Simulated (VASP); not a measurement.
# Vacuum and the quasiparticle gap of a sheet of ZrSeS, part 3 of 5

How does the G0W0 gap of a single sheet of ZrSeS depend on the vacuum between its repeats?

VASP 6.6.1, plane waves and PAW; the level of theory is named at each step.

So far, gap on the k-mesh (eV): step 4 (empty bands, box 11 Å) 1.20.

## 5. G0W0, box 11 Å, bands in the sums 328

This step: G0W0 on PBE; plane waves and PAW (Zr_sv_GW, S_GW, Se_GW) (VASP 6.6.1).

G0W0 keeps orbitals and screening fixed and shifts each of the lowest NBANDSGW levels once.

INCAR reads:

```
SYSTEM = ZrSeS
PREC = Accurate
ENCUT = 370
ISMEAR = 0
SIGMA = 0.01
LREAL = .FALSE.
GGA = PE
NBANDS = 328
LASPH = .TRUE.
ALGO = EVGW0
NELMGW = 1
ENCUTGW = 90
NOMEGA = 48
PRECFOCK = Fast
NBANDSGW = 24
LWAVE = .FALSE.
LCHARG = .FALSE.
```

POSCAR reads:

```
ZrSeS
1.0
    4.1993936900      0.0000000000      0.0000000000
   -2.0996968450      3.6367816160      0.0000000000
    0.0000000000      0.0000000000     11.0000000000
Zr S Se
1 1 1
Direct
    0.0000000000      0.0000000000      0.5087551343
    0.3333333333      0.6666666667      0.6114979493
    0.6666666667      0.3333333333      0.3797469164
```

KPOINTS reads:

```
Automatic mesh
0
Gamma
9 9 1
0 0 0
```

PAW data sets: Zr_sv_GW, S_GW and Se_GW (PBE family, release 64).

Run with:

```bash
$ mpirun -np 8 vasp_std
```

Output:

```text
[banner, memory and clock lines left out]
running    8 mpi-ranks, on    1 nodes
 distrk:  each k-point on    8 cores,    1 groups
 distr:  one band on    1 cores,    8 groups

 POSCAR found type information on POSCAR ZrS Se
 POSCAR found :  3 types and       3 ions
 [... a notice as in an earlier step ...]

|                                                                             |
|           W    W    AA    RRRRR   N    N  II  N    N   GGGG   !!!           |
|           W    W   A  A   R    R  NN   N  II  NN   N  G    G  !!!           |
|           W    W  A    A  R    R  N N  N  II  N N  N  G       !!!           |
|           W WW W  AAAAAA  RRRRR   N  N N  II  N  N N  G  GGG   !            |
|           WW  WW  A    A  R   R   N   NN  II  N   NN  G    G                |
|           W    W  A    A  R    R  N    N  II  N    N   GGGG   !!!           |
|                                                                             |
|     The default for ENCUTGWSOFT is different in this version of VASP.       |
|     please manually set ENCUTGWSOFT =90 in the INCAR file.                  |
|                                                                             |

 LDA part: xc-table for (Slater+PW92), standard interpolation
 found WAVECAR, reading the header
 POSCAR, INCAR and KPOINTS ok, starting setup
 FFT: planning ... GRIDC
 FFT: planning ... GRID_SOFT
 FFT: planning ... GRID
 reading WAVECAR
 the WAVECAR file was read successfully
 initial charge from wavefunction
 available memory per node:     89.35 GB, setting MAXMEM to     91490

 The Fermi energy was updated, please check that it is located mid-gap
 values below the HOMO (VB) or above the LUMO (CB) will cause erroneous energies
 E-fermi :  -0.9779

 calculate exact exchange contribution
 the WAVEDER file was read successfully
|                                                                             |
|           W    W    AA    RRRRR   N    N  II  N    N   GGGG   !!!           |
|           W    W   A  A   R    R  NN   N  II  NN   N  G    G  !!!           |
|           W    W  A    A  R    R  N N  N  II  N N  N  G       !!!           |
|           W WW W  AAAAAA  RRRRR   N  N N  II  N  N N  G  GGG   !            |
|           WW  WW  A    A  R   R   N   NN  II  N   NN  G    G                |
|           W    W  A    A  R    R  N    N  II  N    N   GGGG   !!!           |
|                                                                             |
|     Automatic setting of frequency mesh for GW failed. Frequency mesh       |
|     properly not suitable for determining QP energies. Consider             |
|     increasing number of kpoints.                                           |
|                                                                             |

energies w=
    0.000    0.000    0.729    0.000    1.454    0.000    2.175    0.000
    2.887    0.000    3.589    0.000    4.280    0.000    4.959    0.000
    5.625    0.000    6.280    0.000    6.922    0.000    7.555    0.000
    8.178    0.000    8.793    0.000    9.403    0.000   10.009    0.000
   10.613    0.000   11.218    0.000   11.826    0.000   12.440    0.000
   13.063    0.000   13.698    0.000   14.349    0.000   15.019    0.000
   15.713    0.000   16.436    0.000   17.193    0.000   17.992    0.000
   18.840    0.000   19.746    0.000   20.722    0.000   21.781    0.000
   22.940    0.000   24.220    0.000   25.647    0.000   27.254    0.000
   29.086    0.000   31.200    0.000   33.675    0.000   36.621    0.000
   40.192    0.000   44.619    0.000   50.257    0.000   57.683    0.000
   67.897    0.000   82.812    0.000  106.576    0.000  150.225    0.000
 responsefunction array rank=     336
 LDA part: xc-table for (Slater+PW92), standard interpolation

 min. memory requirement per mpi rank    546.8 MB, per node   4374.3 MB

 allocating   6 responsefunctions rank=   336
 shmem allocating  48 responsefunctions rank=   336
 response function shared by NCSHMEM nodes    1
 Doing            6  frequencies on each core in blocks of           48
NQ=   1    0.0000    0.0000    0.0000,
|.........|.........|.........|.........|.........|.........|.........|.........
 performed        803000 updates of chi_q(r,r)
[... 9 lines left out ...]
NQ=   4    0.3333    0.0000    0.0000,
|.........|.........|.........|.........|.........|.........|.........|.........
 performed       5195000 updates of chi_q(r,r)
 total number of BLAS operations       4426.08 Gflops
NQ=   5    0.4444    0.0000    0.0000,
|.........|.........|.........|.........|.........|.........|.........|.........
 performed       6659000 updates of chi_q(r,r)
 total number of BLAS operations       5717.45 Gflops
NQ=   6    0.1111    0.1111    0.0000,
|.........|.........|.........|.........|.........|.........|.........|.........
 performed       8265000 updates of chi_q(r,r)
 total number of BLAS operations       7058.01 Gflops
NQ=   7    0.2222    0.1111    0.0000,
|.........|.........|.........|.........|.........|.........|.........|.........
 performed      10154000 updates of chi_q(r,r)
 total number of BLAS operations       8644.89 Gflops
NQ=   8    0.3333    0.1111    0.0000,
|.........|.........|.........|.........|.........|.........|.........|.........
 performed      12043000 updates of chi_q(r,r)
 total number of BLAS operations      10212.23 Gflops
NQ=   9    0.4444    0.1111    0.0000,
|.........|.........|.........|.........|.........|.........|.........|.........
 performed      13649000 updates of chi_q(r,r)
 total number of BLAS operations      11594.62 Gflops
NQ=  10    0.2222    0.2222    0.0000,
|.........|.........|.........|.........|.........|.........|.........|.........
 performed      15255000 updates of chi_q(r,r)
 total number of BLAS operations      12951.84 Gflops
NQ=  11    0.3333    0.2222    0.0000,
|.........|.........|.........|.........|.........|.........|.........|.........
 performed      17144000 updates of chi_q(r,r)
 total number of BLAS operations      14598.03 Gflops
NQ=  12    0.3333    0.3333    0.0000,
|.........|.........|.........|.........|.........|.........|.........|.........
 performed      18120000 updates of chi_q(r,r)
 total number of BLAS operations      15402.92 Gflops
 resolving degeneracies of screened two electron integrals

 calculate QP shifts <psi_nk| G(iteration)W_0 |psi_nk>: iteration 1
 entering main loop
```

Wall time 9.1 min (8 MPI ranks of AMD EPYC 7R43, shared host); peak memory 4.1 GiB.

From OUTCAR (step 5):

```text
   k-points           NKPTS =     12   k-points in BZ     NKDIM =     81   number of bands    NBANDS=    328

   NELECT =      24.0000    total number of electrons

 E-fermi :  -0.9779

 QP shifts <psi_nk| G(iteration)W_0 |psi_nk>: iteration 1
 for sc-GW calculations column KS-energies equals QP-energies in previous step
 and V_xc(KS)=  KS-energies - (<T + V_ion + V_H > + <T+V_H+V_ion>^1  + <V_x>^1)
 k-point   1 :       0.0000    0.0000    0.0000
  band No.  KS-energies  QP-energies   sigma(KS)   V_xc(KS)     V^pw_x(r,r')   Z            occupation Imag(sigma)
    ...
      9      -4.4091      -5.1316     -12.5481     -11.5423     -15.0360       0.7184       2.0000       0.6269
     10      -1.9073      -2.5838     -12.1643     -11.2351     -13.7360       0.7281       2.0000       0.3286
     11      -1.7886      -2.3625     -13.3395     -12.5589     -14.5709       0.7352       2.0000       0.2409
     12      -1.7886      -2.3625     -13.3395     -12.5589     -14.5709       0.7352       2.0000       0.2409
     13      -0.3784       0.3936     -12.3318     -13.4011      -8.0371       0.7219       0.0000      -0.3575
     14      -0.3784       0.3936     -12.3318     -13.4011      -8.0371       0.7219       0.0000      -0.3575
     15       0.6480       1.3757     -11.6909     -12.7097      -6.9799       0.7143       0.0000      -0.4814
     16       3.0515       3.3433      -5.4724      -5.8307      -2.6192       0.8144       0.0000      -0.3084
    ...

 k-point   2 :       0.1111    0.0000    0.0000
  band No.  KS-energies  QP-energies   sigma(KS)   V_xc(KS)     V^pw_x(r,r')   Z            occupation Imag(sigma)
    ...
      9      -4.3299      -5.0407     -12.6368     -11.6477     -15.0834       0.7187       2.0000       0.6031
     10      -2.3419      -2.9324     -12.9393     -12.1339     -14.1855       0.7332       2.0000       0.2781
     11      -2.0379      -2.5848     -13.2407     -12.4965     -14.3511       0.7348       2.0000       0.2447
     12      -1.7639      -2.4023     -12.4552     -11.5792     -13.9309       0.7288       2.0000       0.3053
     13      -0.2200       0.5181     -12.2042     -13.2274      -8.0022       0.7214       0.0000      -0.3613
     14      -0.1013       0.6470     -12.4710     -13.5126      -8.1931       0.7184       0.0000      -0.3753
     15       0.8075       1.5637     -12.1880     -13.2529      -7.4275       0.7102       0.0000      -0.5078
     16       2.5942       3.3799     -11.6504     -12.7073      -7.7080       0.7434       0.0000      -0.4190
    ...

[... 7 parts as in an earlier step ...]

[... 8 further parts left out ...]
```

This step gave:

```
quasiparticle gap on the mesh                 : 2.583 eV
smallest direct quasiparticle gap on the mesh : 2.756 eV
gap of the starting orbitals on the mesh      : 1.199 eV
```

GW takes the gap from 1.199 to 2.583 eV. The sheet keeps a typed, unrelaxed lattice constant, and the Coulomb interaction between its repeats isn't cut. Spin-orbit coupling is left out. The value holds for 328 bands, ENCUTGW = 90 eV and this mesh, and isn't shown to be converged in them. VASP warns that the automatic setting of its frequency mesh failed and advises more k points, so the value is in doubt.

## 6. Ground state with more vacuum, box 12.5 Å, height 12.5

This step: PBE; plane waves and PAW (Zr_sv_GW, S_GW, Se_GW) (VASP 6.6.1).

The cell is made 12.5 Å high around the same sheet, and the chain is run again; the band count grows with the volume, so that the sums reach the same energy.

INCAR reads:

```
SYSTEM = ZrSeS
PREC = Accurate
ENCUT = 370
EDIFF = 1E-08
NELM = 100
ISMEAR = 0
SIGMA = 0.01
LREAL = .FALSE.
ALGO = Normal
GGA = PE
NBANDS = 18
LASPH = .TRUE.
LORBIT = 11
LWAVE = .TRUE.
LCHARG = .FALSE.
KPAR = 8
```

POSCAR reads:

```
ZrSeS
1.0
    4.1993936900      0.0000000000      0.0000000000
   -2.0996968450      3.6367816160      0.0000000000
    0.0000000000      0.0000000000     12.5000000000
Zr S Se
1 1 1
Direct
    0.0000000000      0.0000000000      0.5077045182
    0.3333333333      0.6666666667      0.5981181954
    0.6666666667      0.3333333333      0.3941772864
```

KPOINTS is that of step 5.

Run with:

```bash
$ mpirun -np 8 vasp_std
```

Output:

```text
[... set-up lines as in an earlier step ...]
 entering main loop
       N       E                     dE             d eps       ncg     rms          rms(c)
DAV:   1     0.172722104707E+03    0.17272E+03   -0.90114E+03   496   0.800E+02
DAV:   2    -0.817283516877E+01   -0.18089E+03   -0.17821E+03   676   0.254E+02
DAV:   3    -0.257441931865E+02   -0.17571E+02   -0.17535E+02   606   0.819E+01
DAV:   4    -0.261710847379E+02   -0.42689E+00   -0.42665E+00   808   0.162E+01
DAV:   5    -0.261732037429E+02   -0.21190E-02   -0.21181E-02   630   0.765E-01    0.785E+00
DAV:   6    -0.215755909228E+02    0.45976E+01   -0.14352E+01   644   0.171E+01    0.286E+00
DAV:   7    -0.215465981048E+02    0.28993E-01   -0.13776E+00   576   0.587E+00    0.169E+00
DAV:   8    -0.215459312578E+02    0.66685E-03   -0.26620E-01   598   0.303E+00    0.599E-01
DAV:   9    -0.215362067162E+02    0.97245E-02   -0.14702E-01   624   0.179E+00    0.260E-01
DAV:  10    -0.215332895658E+02    0.29172E-02   -0.18299E-02   586   0.738E-01    0.725E-02
DAV:  11    -0.215333436273E+02   -0.54061E-04   -0.11646E-03   592   0.229E-01    0.262E-02
DAV:  12    -0.215333720896E+02   -0.28462E-04   -0.28059E-04   642   0.976E-02    0.213E-02
DAV:  13    -0.215334489322E+02   -0.76843E-04   -0.22019E-04   630   0.610E-02    0.130E-02
DAV:  14    -0.215335508479E+02   -0.10192E-03   -0.76103E-05   580   0.446E-02    0.947E-03
DAV:  15    -0.215336578463E+02   -0.10700E-03   -0.34868E-05   574   0.329E-02    0.368E-03
DAV:  16    -0.215336897134E+02   -0.31867E-04   -0.74243E-06   608   0.141E-02    0.317E-03
DAV:  17    -0.215336968881E+02   -0.71747E-05   -0.25557E-06   616   0.688E-03    0.808E-04
DAV:  18    -0.215337036574E+02   -0.67693E-05   -0.65018E-07   560   0.321E-03    0.389E-04
DAV:  19    -0.215337042385E+02   -0.58106E-06   -0.58795E-08   616   0.117E-03    0.204E-04
DAV:  20    -0.215337043772E+02   -0.13873E-06   -0.20220E-08   472   0.648E-04    0.878E-05
DAV:  21    -0.215337044082E+02   -0.30996E-07   -0.55642E-09   496   0.422E-04    0.374E-05
DAV:  22    -0.215337044106E+02   -0.24447E-08   -0.10475E-09   384   0.188E-04
   1 F= -.21533704E+02 E0= -.21533704E+02  d E =-.117598E-41
 writing wavefunctions
```

Run time: 23 s. Hardware: 8 MPI ranks; peak memory 2.1 GiB; 2.9 min of CPU time.

From OUTCAR (step 6):

```text
   ENCUT  =  370.0 eV  27.19 Ry    5.21 a.u.   6.59  6.59 19.61*2*pi/ulx,y,z

   NELECT =      24.0000    total number of electrons

 E-fermi :  -2.0367

 k-point     1 :       0.0000    0.0000    0.0000
  band No.  band energies     occupation
    ...
      8      -5.1211      2.00000
      9      -4.9619      2.00000
     10      -2.4615      2.00000
     11      -2.3412      2.00000
     12      -2.3412      2.00000
     13      -0.9312      0.00000
     14      -0.9312      0.00000
     15       0.0951      0.00000
     16       2.5738      0.00000
     17       2.7209      0.00000
    ...

  Total       -5.8895865     -5.8895865     -0.0364717      0.0000000     -0.0000000      0.0000000
  in kB      -49.4289699    -49.4289699     -0.3060926      0.0000000     -0.0000000      0.0000000
  external PRESSURE =     -33.0546775 kB  Pullay stress =       0.0000000 kB

 POSITION                                       TOTAL-FORCE (eV/Angst)
 -----------------------------------------------------------------------------------
      0.00000      0.00000      6.34631         0.000000     -0.000000     -0.000546
     -0.00000      2.42452      7.47648        -0.000000      0.000000      0.004490
      2.09970      1.21226      4.92722         0.000000      0.000000     -0.003943
 -----------------------------------------------------------------------------------
    total drift:                               -0.000000      0.000000      0.000528

  FREE ENERGIE OF THE ION-ELECTRON SYSTEM (eV)
  ---------------------------------------------------
  free  energy   TOTEN  =       -21.5337044106 eV

  energy  without entropy=      -21.5337044106  energy(sigma->0) =      -21.53370441

[... 3 parts as in an earlier step ...]

[... 13 further parts left out ...]
```

This step gave:

* Fermi energy: -2.037 eV
* gap on the k-mesh: 1.200 eV

## 7. Empty bands, box 12.5 Å, height 12.5

The empty bands are made again, for the run that follows.

INCAR reads:

```
SYSTEM = ZrSeS
PREC = Accurate
ENCUT = 370
ISMEAR = 0
SIGMA = 0.01
LREAL = .FALSE.
GGA = PE
NBANDS = 376
LASPH = .TRUE.
ALGO = Exact
NELM = 1
LWAVE = .TRUE.
LCHARG = .FALSE.
LOPTICS = .TRUE.
NEDOS = 1000
CSHIFT = 0.1
```

POSCAR is that of step 6.

KPOINTS is that of step 6.

Run with:

```bash
$ mpirun -np 8 vasp_std
```

Output:

```text
[banner, memory and clock lines left out]
running    8 mpi-ranks, on    1 nodes
[...]
[... a notice as in an earlier step ...]

 LDA part: xc-table for (Slater+PW92), standard interpolation
 found WAVECAR, reading the header
  number of bands has changed, file:    18 present:   376
  trying to continue reading WAVECAR, but it might fail
 POSCAR, INCAR and KPOINTS ok, starting setup
[...]
reading WAVECAR
 random initialization beyond band           18
 the WAVECAR file was read successfully
 initial charge from wavefunction
 entering main loop
       N       E                     dE             d eps       ncg     rms          rms(c)
DIA:   1    -0.215337044173E+02   -0.21534E+02    0.00000E+00     0   0.000E+00
   1 F= -.21533704E+02 E0= -.21533704E+02  d E =-.353812E-66
 writing wavefunctions
 optical routines
 imaginary and real dielectric function
 recalculating local potential from charge density
 direction            1
 direction            2
 direction            3
```

The job ended after 3.5 min (8 MPI ranks; peak memory 4.2 GiB; 28 min of CPU time).

OUTCAR, selected parts (step 7):

```text
  Total       -5.8895563     -5.8895563     -0.0363468     -0.0000000      0.0000000      0.0000000
  in kB      -49.4287165    -49.4287165     -0.3050444     -0.0000000      0.0000000      0.0000000
  external PRESSURE =     -33.0541591 kB  Pullay stress =       0.0000000 kB

 POSITION                                       TOTAL-FORCE (eV/Angst)
 -----------------------------------------------------------------------------------
      0.00000      0.00000      6.34631        -0.000000      0.000000     -0.000528
     -0.00000      2.42452      7.47648        -0.000000      0.000000      0.004467
      2.09970      1.21226      4.92722         0.000000     -0.000000     -0.003939
 -----------------------------------------------------------------------------------
    total drift:                               -0.000000      0.000000      0.000526

  FREE ENERGIE OF THE ION-ELECTRON SYSTEM (eV)
  ---------------------------------------------------
  free  energy   TOTEN  =       -21.5337044173 eV

  energy  without entropy=      -21.5337044173  energy(sigma->0) =      -21.53370442

[... 1 part as in an earlier step ...]

[... 2 further parts left out ...]
[key lines of the parts left out:]
E-fermi :  -2.0104
```

WAVECAR now holds 376 bands for 24 electrons.

## Rerun on a finer frequency grid

One thing was left open. The log of the run of step 5 says:

```text
 -----------------------------------------------------------------------------
|                                                                             |
|           W    W    AA    RRRRR   N    N  II  N    N   GGGG   !!!           |
|           W    W   A  A   R    R  NN   N  II  NN   N  G    G  !!!           |
|           W    W  A    A  R    R  N N  N  II  N N  N  G       !!!           |
|           W WW W  AAAAAA  RRRRR   N  N N  II  N  N N  G  GGG   !            |
|           WW  WW  A    A  R   R   N   NN  II  N   NN  G    G                |
|           W    W  A    A  R    R  N    N  II  N    N   GGGG   !!!           |
|                                                                             |
|     Automatic setting of frequency mesh for GW failed. Frequency mesh       |
|     properly not suitable for determining QP energies. Consider             |
|     increasing number of kpoints.                                           |
|                                                                             |
 -----------------------------------------------------------------------------
```

NOMEGA = 48 has to cover frequencies up to 150 eV, and near 10 eV its points are 0.61 eV apart. Its first step, 0.73 eV, is too large beside a starting gap of 1.20 eV. The warning suggests more k points, but the grid itself can be refined on the same mesh. A coarse grid also brings a wide broadening, because the default CSHIFT goes as OMEGAMAX/NOMEGA, and that shifts the quasiparticle levels.

The cure is more frequencies, with the end of the grid's dense part (OMEGAMAX) set by hand. CSHIFT is fixed as well, or the broadening would change with every grid. After a fresh ground state and empty bands, the GW step runs with these changes:

```diff
-NOMEGA = 48
+NOMEGA = 384
+MAXMEM = 1400
+OMEGAMAX = 30
+CSHIFT = 0.2
```

MAXMEM only caps each rank's memory. Started by `mpirun -np 8 vasp_std`, it gives these band edges in OUTCAR:

```text
 k-point   6 :       0.1111    0.1111    0.0000
  band No.  KS-energies  QP-energies   sigma(KS)   V_xc(KS)     V^pw_x(r,r')   Z            occupation Imag(sigma)
    ...
     12      -1.5774      -2.0746     -12.6853     -11.9734     -14.2651       0.6984       2.0000       0.0462
    ...
 k-point   1 :       0.0000    0.0000    0.0000
  band No.  KS-energies  QP-energies   sigma(KS)   V_xc(KS)     V^pw_x(r,r')   Z            occupation Imag(sigma)
    ...
     13      -0.3783       0.2516     -12.4983     -13.4010      -8.0371       0.6979       0.0000      -0.0796
```

One finer run alone wouldn't show convergence, so it is part of a series:

| run | NOMEGA | OMEGAMAX (eV) | CSHIFT (eV) | spacing near 10 eV (eV) | grid warning | gap (eV) | wall time |
| --- | --- | --- | --- | --- | --- | --- | --- |
| first run | 48 | default | default | 0.61 | yes | 2.583 | 9.1 min |
| the same again | 48 | default | default | 0.61 | yes | 2.583 | 7 min |
| test | 192 | 30 | 0.4 | 0.29 | no | 2.354 | 7.1 min |
| test | 192 | 30 | 0.2 | 0.29 | no | 2.319 | 6.7 min |
| rerun | 384 | 30 | 0.2 | 0.14 | no | 2.326 | 7.4 min |

Doubling the grid from 192 to 384 points moves the gap by 7 meV, and the warning is gone. Halving the broadening from 0.4 to 0.2 eV moves it by 35 meV. The rerun is thus converged in the frequency integration to about 0.04 eV. The first run was on 8 MPI ranks of AMD EPYC 7R43 (Zen 3), shared host. The new runs used another build of VASP 6.6.1, on 8 MPI ranks of AMD EPYC (Zen 4) in a virtual machine, shared host.

The quasiparticle gap on this mesh is 2.33 eV, not 2.58 eV: the first grid put it 0.26 eV (11 %) too high. The GW correction to the starting gap is +1.13 eV in place of +1.38 eV. The smallest direct gap goes from 2.76 to 2.53 eV. Anything else that rests on VASP's first quasiparticle levels still carries the first grid's error. The reruns keep the bands, response cutoff and k mesh of the first, so they say nothing about convergence in those.

(Part 3 of 5 ends here.)

[Lines on the potential files, build, host, timing and source positions are cut from VASP's logs without a mark.]

[Logs are printed without paths, hosts, clocks, repeated set-up lines and the standing remarks that a program may print on its own settings, such as how far it seeks lower states.]

[Hosts, paths, dates, database ids (printed as entryN), source tags and the programs' standing remarks are cut or masked in the printed files.]

[Pressures printed for these runs are not shown converged in the cutoff: they can be off by several GPa and have the wrong sign.]

[In band tables of VASP the shares of atoms and orbitals are scaled to a sum of 1 inside the atoms' spheres.]
